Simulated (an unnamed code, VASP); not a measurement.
## One calculation of Si5S, two programs

The input INCAR:

```
  PREC = Accurate
  ENCUT = 600
  EDIFF = 1E-7
  ISMEAR = 0
  SIGMA = 0.1
  LREAL = F
  LASPH = T
  NELM = 80
  ALGO = Normal
  ISIF = 3
  LWAVE = F
  LCHARG = F
  GGA = PE
  IBRION = 2
  NSW = 90
  EDIFFG = -0.04
```

The input KPOINTS:

```
regular mesh
0
Gamma
  6 6 1
```

POSCAR

```
Si5S
1.0
    2.9989432900      0.0000000000      0.0000000000
   -1.4994716500      2.5971610700      0.0000000000
    0.0000000000      0.0000000000     15.3933240300
Si S
5 1
Direct
    0.6666666700      0.3333333300      0.8184250000
    0.3333333300      0.6666666700      0.6598208500
    0.6666666700      0.3333333300      0.5000000000
    0.3333333300      0.6666666700      0.3401791500
    0.6666666700      0.3333333300      0.1815750000
    0.3333333300      0.6666666700      0.0000000000
```

Input for the unnamed code:

```yaml
crystal:
  lattice:
    - [2.99894329, 0.0, 0.0]
    - [-1.49947165, 2.59716107, 0.0]
    - [0.0, 0.0, 15.39332403]
  atoms:
    - { symbol: Si, position: [0.66666667, 0.33333333, 0.818425] }
    - { symbol: Si, position: [0.33333333, 0.66666667, 0.65982085] }
    - { symbol: Si, position: [0.66666667, 0.33333333, 0.5] }
    - { symbol: Si, position: [0.33333333, 0.66666667, 0.34017915] }
    - { symbol: Si, position: [0.66666667, 0.33333333, 0.181575] }
    - { symbol: S, position: [0.33333333, 0.66666667, 0.0] }
basis:
  ecutwfc: 420
kpoints:
  mp_grid: { grid: [6, 6, 1] }
hamiltonian:
  xc: pbe
scf:
  occupations: { method: gaussian, width: 0.1 }
  lower_state_search: "off"
output:
  forces: true
  stress: true
  eigenvalues: true
relax:
  adjacent_minimum: "off"
  f_tol: 0.04
  max_steps: 70
  cell: { stress_tol: 0.4 }
```

Change from the starting cell: species swapped into the CeMg5 type (P-6m2, No. 187).

Alike in both runs: task relaxation of cell and atoms; functional PBE; k mesh 6 × 6 × 1; occupations gaussian, width 0.1 eV; no spin polarisation.

|  | VASP | unnamed code |
| --- | --- | --- |
| version | VASP 6.6.1 | unnamed code |
| potentials or method | VASP PAW PBE potentials, release 64 (Si, S), cutoff 600 eV | scalar-relativistic, plane waves, PAW |
| valence electrons in the cell | 26 | 26 |

```tsv
	VASP	unnamed code	unnamed code less VASP
gap on the k mesh at the Fermi level, each at its own relaxed structure (eV)	none	none	-
relaxed volume (Å³/atom)	14.42	14.68	+0.259
relaxed length of the cell vector where the two differ most in proportion (Å)	13.819	14.151	+0.3324
```

A gap of «none» marks a metal or a gap that the smearing closes.

The k mesh is coarse, so the values compare programs but aren't converged. Noted on VASP's run: the volume moved by over 15 %; too few bands were computed for a metal, which may touch its energy and stress.

How long it took:

- unnamed code: 12 s of wall time on 1 thread of an Intel Xeon 6975P-C (Granite Rapids), started by `dft run input.yaml --threads 1 --pin off --max-ram 2560MiB --backend cpu --events-out ev --progress --plain --runs-dir out`.

Each run was timed once on a shared host, so it is rough. The unnamed code's time covers its whole relaxation, of 10 steps. The unnamed code was a development build. These times show the scale of the cost.

Refining the calculation:

The output of the VASP run above holds a warning:

```
Your highest band is occupied at some k-points! Unless you are
performing a calculation for an insulator or semiconductor, without
unoccupied bands, you have included TOO FEW BANDS!! Please increase
the parameter NBANDS in file INCAR to ensure that the highest band
is unoccupied at all k-points. It is always recommended to include
a few unoccupied bands to accelerate the convergence of
molecular-dynamics runs (even for insulators or semiconductors),
since the presence of unoccupied bands improves wavefunction
prediction and helps to suppress 'band-crossings'.
```

With 17 bands the highest one wasn't always empty. A run without an empty band can't tell whether further states should be occupied, and if they should, its results are off.

So the calculation was run again with this line in the INCAR, and nothing else changed:

```
NBANDS = 24
```

The warning no longer appears.

|  | first run | second run |
| --- | --- | --- |
| energy per atom, σ → 0 (eV) | -4.5521 | -4.5619 |
| relaxed volume per atom (Å³) | 14.42 | 14.67 |
| relaxed length of the third cell vector (Å) | 13.819 | 14.215 |

With the change the energy per atom falls by 0.0098 eV and the relaxed volume per atom grows by 0.25 Å³ (1.7 %). A relaxation stops anywhere within its force threshold, so in a soft cell part of that change may come from there. As far as this setting goes, the second run's values are the better ones. But the second run ends far from its input cell, whose plane waves it kept, so it should be relaxed again from there. The other settings and the input cell are as before, and weren't tested.

Both runs used VASP 6.6.1, the later one in a build with local bug fixes that don't change this comparison.
